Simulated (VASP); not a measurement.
**LiSe4: relaxation of cell and atoms with PBE+D3(BJ)**

LiSe4:

```
Li Se
1.0
     5.37752    0.00000    0.00000
     0.00000    5.37752    0.00000
     0.00000    0.00000    2.67302
Li Se
1 4
Direct
  0.50000 0.50000 0.50000
  0.25000 0.75000 0.00000
  0.25000 0.25000 0.00000
  0.75000 0.75000 0.00000
  0.75000 0.25000 0.00000
```

The cell was built by a generator and needn't be a form met in nature.

```
Program                : VASP 6.6.1
Task                   : relaxation of cell and atoms
Functional             : PBE
Dispersion             : D3(BJ)
Potentials or basis    : VASP PAW PBE potentials, release 64 (Li_sv, Se)
Cutoff                 : 600 eV
k mesh                 : 4 × 4 × 6
Occupations            : gaussian, width 0.1 eV
Spin                   : no spin polarisation
Dipole correction      : no
Further INCAR settings : ALGO = Fast; EDIFF = 1e-07; IBRION = 2; EDIFFG = -0.04; NSW = 90; ISIF = 3
```

```json
{
  "Relaxed volume": "21.74 Å³/atom",
  "Relaxed cell": "a = 5.407 Å, b = 5.407 Å, c = 3.718 Å, α = 90.00°, β = 90.00°, γ = 90.00°",
  "Space group after relaxing (to 0.05 Å)": "P4/mmm (No. 123)",
  "Energy gained by relaxing": "554.0 meV/atom",
  "Ionic steps": "22",
  "Pressure after relaxing": "0.0 GPa",
  "Largest force after relaxing": "0.027 eV/Å",
  "Dispersion energy per atom": "-0.332 eV"
}
```

Forces in eV/Å, atoms in the order of the input:
```
Li   0.000  0.000  0.000
Se   0.019 -0.019  0.000
Se   0.019  0.019  0.000
Se  -0.019 -0.019  0.000
Se  -0.019  0.019  0.000
```

Stress tensor (GPa, compression positive):
```
 0.12  0.00  0.00
 0.00  0.12  0.00
 0.00  0.00 -0.25
```

Step by step:
```
step  energy change (eV)  largest force (eV/Å)  pressure (GPa)  volume (Å³)
   1              0.0000                1.4184           30.46        77.30
   2             -1.7109                0.1636           -6.71       114.93
   3             -1.9957                0.3016           -0.76       101.12
   4             -1.9960                0.2915           -1.13       101.72
   5             -2.1324                0.1269           -0.43       100.79
   6             -2.4535                0.6699            4.96        97.30
   7             -2.3558                1.0826            8.90        95.61
   8             -2.4554                0.7670            5.73        96.93
   9             -2.5031                0.8412            5.77        97.73
  10             -2.5384                0.8180            5.91        98.90
  11             -2.5089                0.9689            6.66       101.09
  12             -2.5465                0.8244            6.07        99.69
  13             -2.6338                0.6628            4.21       101.89
  14             -2.7454                0.3161           -0.04       108.12
  15             -2.7474                0.2767           -0.54       109.02
  16             -2.7474                0.2685           -0.65       109.21
  17             -2.7544                0.2306           -0.53       109.10
  18             -2.7676                0.1120           -0.14       108.78
  19             -2.7561                0.1460            0.88       108.10
  20             -2.7696                0.0456            0.11       108.59
  21             -2.7696                0.0409            0.12       108.58
  22             -2.7702                0.0270            0.00       108.71
```

Final structure:
```
Li Se
1.0
     5.40715    0.00000    0.00000
     0.00000    5.40715    0.00000
     0.00000    0.00000    3.71823
Li Se
1 4
Direct
  0.50000 0.50000 0.50000
  0.24243 0.75757 0.00000
  0.24243 0.24243 0.00000
  0.75757 0.75757 0.00000
  0.75757 0.24243 0.00000
```

Levels at points of the mesh, in eV from the Fermi level:
```tsv
k point	band 9	band 10	band 11	band 12	band 13	band 14	band 15	band 16	band 17
(0.00, 0.00, 0.00)	-4.48	-2.68	-0.35	-0.35	1.68	3.09	3.09	3.63	5.02
(0.50, 0.00, 0.00)	-2.35	-1.77	-1.71	-0.71	-0.10	0.44	0.57	3.82	3.96
(0.50, 0.50, 0.00)	-1.94	-1.39	-1.30	-1.30	-1.22	-0.91	-0.90	-0.73	-0.73
(0.00, 0.00, 0.50)	-4.13	-4.13	-2.77	-2.77	-0.20	3.35	3.35	3.77	3.86
(0.50, 0.00, 0.50)	-4.15	-2.61	-2.07	-1.87	-1.66	-0.46	0.27	4.01	4.23
(0.50, 0.50, 0.50)	-3.10	-2.07	-1.83	-1.83	-1.60	-1.19	-1.07	-0.94	-0.94
```

Run time: 23 min on 1 thread of Intel(R) Xeon(R) Platinum 8259CL CPU @ 2.50GHz (Skylake/Cascade Lake), on a shared host, peak memory 0.26 GiB.

Caveat: the k mesh is coarse (spacing up to 0.39 Å⁻¹), so the values aren't converged; the cutoff is under 1.25 times the usual one of these potentials, so pressure, stress and relaxed cells hold a basis-set (Pulay) error; the volume moved by over 15 % at a fixed basis, so the end points are rough; the bands computed are all filled at some k points, so no gap is given.

A closer look at the VASP input:

There is a warning in the output of the VASP run above:

```
Your highest band is occupied at some k-points! Unless you are
performing a calculation for an insulator or semiconductor, without
unoccupied bands, you have included TOO FEW BANDS!! Please increase
the parameter NBANDS in file INCAR to ensure that the highest band
is unoccupied at all k-points. It is always recommended to include
a few unoccupied bands to accelerate the convergence of
molecular-dynamics runs (even for insulators or semiconductors),
since the presence of unoccupied bands improves wavefunction
prediction and helps to suppress 'band-crossings'.
```

With 17 bands the highest one wasn't always empty. A run without an empty band can't tell whether further states should be occupied, and if they should, its results are off.

So the calculation was run again with this line in the INCAR, all else as before:

```
NBANDS = 24
```

The warning no longer appears.

|  | first run | second run |
| --- | --- | --- |
| relaxed volume per atom (Å³) | 21.74 | 21.74 |
| relaxed length of the first cell vector (Å) | 5.407 | 5.407 |
| relaxed length of the third cell vector (Å) | 3.718 | 3.718 |

Here the values hardly move, which could only be known by checking.

Both runs used VASP 6.6.1, the later one in a build with local bug fixes. The second took 17 min on one core of an Intel Xeon Platinum 8375C, on a shared host.

The calculation was launched with:

```sh
cat potpaw_PBE.64/Li_sv/POTCAR potpaw_PBE.64/Se/POTCAR > POTCAR
mpirun -np 1 vasp_std > vasp.out
```
